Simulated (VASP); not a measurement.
**Al3Pd: relaxation of cell and atoms with RPBE**

Al3Pd:

```
Al Pd
1.0
     3.94691    0.00000    0.00000
     0.00000    3.94691    0.00000
     0.00000    0.00000    3.94691
Al Pd
3 1
Direct
  0.00000 0.50000 0.50000
  0.50000 0.00000 0.50000
  0.50000 0.50000 0.00000
  0.00000 0.00000 0.00000
```

```
Program                : VASP 6.6.1
Task                   : relaxation of cell and atoms
Functional             : RPBE
Potentials or basis    : VASP PAW PBE potentials, release 64 (Al, Pd)
Cutoff                 : 500 eV
k mesh                 : 4 × 4 × 4
Occupations            : gaussian, width 0.3 eV
Spin                   : no spin polarisation
Dipole correction      : no
Further INCAR settings : ALGO = Normal; EDIFF = 1e-07; IBRION = 2; EDIFFG = -0.1; NSW = 80; ISIF = 3
```

```
Relaxed volume                        : 15.86 Å³/atom
Relaxed cell                          : a = 3.988 Å, b = 3.988 Å, c = 3.988 Å, α = 90.00°, β = 90.00°, γ = 90.00°
Space group after relaxing (to 0.1 Å) : Pm-3m (No. 221)
Energy gained by relaxing             : 5.3 meV/atom
Ionic steps                           : 3
Pressure after relaxing               : 0.0 GPa
```

Step by step:
| step | energy change (eV) | largest force (eV/Å) | pressure (GPa) | volume (Å³) |
| --- | --- | --- | --- | --- |
| 1 | 0.0000 | 0.0000 | 3.59 | 61.49 |
| 2 | -0.0142 | 0.0000 | -1.87 | 64.60 |
| 3 | -0.0212 | 0.0000 | 0.01 | 63.43 |

Final structure:
```cif
data_structure
_symmetry_space_group_name_H-M 'P 1'
_symmetry_Int_Tables_number 1
_cell_length_a 3.9881
_cell_length_b 3.9881
_cell_length_c 3.9881
_cell_angle_alpha 90.000
_cell_angle_beta 90.000
_cell_angle_gamma 90.000
_cell_volume 63.43
loop_
_atom_site_label
_atom_site_type_symbol
_atom_site_fract_x
_atom_site_fract_y
_atom_site_fract_z
_atom_site_occupancy
Al1 Al 0.00000 0.50000 0.50000 1
Al2 Al 0.50000 0.00000 0.50000 1
Al3 Al 0.50000 0.50000 0.00000 1
Pd1 Pd 0.00000 0.00000 0.00000 1
```

Levels at points of the mesh, in eV from the Fermi level:
```tsv
k point	band 7	band 8	band 9	band 10	band 11	band 12
(0.00, 0.00, 0.00)	-2.61	-2.61	-2.61	-0.23	1.32	1.32
(0.50, 0.00, 0.00)	-3.36	0.20	0.20	0.58	0.75	0.75
(0.50, 0.50, 0.00)	-3.40	-3.03	-2.79	0.74	3.16	3.16
(0.50, 0.50, 0.50)	-3.97	-3.38	-3.38	-1.49	-1.03	-1.03
```

Wall time 26 s on 1 thread of Intel Xeon 8481C, on a shared host, peak memory 0.17 GiB.

Caveat: the k points lie up to 0.39 Å⁻¹ apart in the final cell; the highest band isn't always empty, so the run may have too few bands; so wide a smearing shifts energies and pressures; the PAW data sets were made with another functional, which shifts forces and pressure a little.

A second look at the settings:

There is a warning in the output of the VASP run above:

```
Your highest band is occupied at some k-points! Unless you are
performing a calculation for an insulator or semiconductor, without
unoccupied bands, you have included TOO FEW BANDS!! Please increase
the parameter NBANDS in file INCAR to ensure that the highest band
is unoccupied at all k-points. It is always recommended to include
a few unoccupied bands to accelerate the convergence of
molecular-dynamics runs (even for insulators or semiconductors),
since the presence of unoccupied bands improves wavefunction
prediction and helps to suppress 'band-crossings'.
```

With 13 bands the highest one wasn't always empty. A run without an empty band can't tell whether further states should be occupied, and if they should, its results are off.

So the calculation was run again with this line in the INCAR, all else as before:

```
NBANDS = 19
```

The warning no longer appears.

|  | first run | second run |
| --- | --- | --- |
| relaxed volume per atom (Å³) | 15.86 | 15.86 |
| relaxed length of the first cell vector (Å) | 3.988 | 3.988 |

Here the values hardly move, which could only be known by checking.

Both runs used VASP 6.6.1, the later one in a build with local bug fixes. The second took 17 s on one core of an Intel Xeon 6975P-C, on a shared host.

Command line:

```sh
cat potpaw_PBE.64/Al/POTCAR potpaw_PBE.64/Pd/POTCAR > POTCAR
mpirun -np 1 vasp_std > vasp.out
```
